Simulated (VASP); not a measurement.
Runs of VASP 6.6.1 on MgSnO2. Symmetry: P4mm, No. 99, tetragonal system. The conventional cell has a = 3.898 Å, b = 3.898 Å, c = 5.220 Å, α = 90.00°, β = 90.00°, γ = 90.00°. Mg (site symmetry 4mm) is surrounded by 4 O at 2.00 Å. Sn (site symmetry 4mm) is surrounded by 4 O at 2.24 Å. Around O (site symmetry 2mm) lie 2 Mg at 2.00 Å and 2 Sn at 2.24 Å. O (site symmetry 2mm) has 2 Mg at 2.00 Å and 2 Sn at 2.24 Å as nearest neighbours. The cell was built by a generator and needn't be a form met in nature.

```csv
task,cell,k mesh,gap on the mesh (eV),pressure (GPa),largest force (eV/Å)
single point,"P4mm, 19.83 Å³/atom",3 × 5 × 4,(a),0.0,0.01
single point,"P4/nmm, 18.14 Å³/atom",4 × 4 × 2,1.85,0.0,0.02
relaxation of cell and atoms,relaxed,4 × 4 × 2,1.85,0.0,0.02
single point,"C2/c, 16.35 Å³/atom",4 × 4 × 4,1.07,0.3,0.02
```

Alike in all rows: level PBE; potentials or basis VASP PAW PBE potentials, release 64 (Mg, Sn_d, O); no spin polarisation; cutoff (eV) 520; smearing gaussian 0.05 eV.

Task: Fill in the values left out.

Result: (a) 1.69.

Caveats: spin-orbit coupling is left out, which moves the levels of the heavy elements; an odd mesh through Γ misses points on the zone boundary, where band edges often lie (some runs).

A k mesh can miss the band edges, and the runs leave out spin-orbit coupling on Sn.

Wall time of the runs with 8 atoms in the input: PBE single point (3 runs), 26 to 46 s each; PBE cell relaxation, 6.5 min. They ran on one MPI rank of Intel Xeon Platinum 8488C (Sapphire Rapids). Launch command: `mpirun -np 1 vasp_std > vasp.out`. Each time covers all that its run computed. The hosts were shared, so the times are rough.

A closer look at the VASP input:

The output of the VASP runs behind these results holds a warning:

```
You have a (more or less) 'small supercell' and for smaller cells
it is recommended to use the reciprocal-space projection scheme!
The real-space optimization is not efficient for small cells and it
is also less accurate ...
Therefore, set LREAL=.FALSE. in the INCAR file.
```

LREAL evaluates the projectors on a real-space grid. That approximation is meant to save time in large cells, and LREAL = .FALSE. avoids its error.

The runs in the next table were repeated with the change shown and all else as before. The warning no longer appears.

| run | change | quantity | first run | second run |
| --- | --- | --- | --- | --- |
| MgSnO2, PBE, 4×4×2 mesh, relaxed cell | LREAL Auto → .FALSE. | gap on the k mesh (eV) | 1.85 | 1.85 |
| MgSnO2, PBE, 4×4×2 mesh, fixed geometry | LREAL Auto → .FALSE. | gap on the k mesh (eV) | 1.85 | 1.85 |
| MgSnO2, PBE, 4×4×4 mesh, fixed geometry | LREAL Auto → .FALSE. | gap on the k mesh (eV) | 1.07 | 1.07 |
| MgSnO2, PBE, 3×5×4 mesh, fixed geometry | LREAL Auto → .FALSE. | gap on the k mesh (eV) | 1.69 | 1.69 |

The values in the table hardly move, which could only be known by checking.

All runs used VASP 6.6.1, the later ones in a build with local bug fixes. The second runs took 29 s to 8.5 min each on one core of an Intel Xeon, on a shared host.
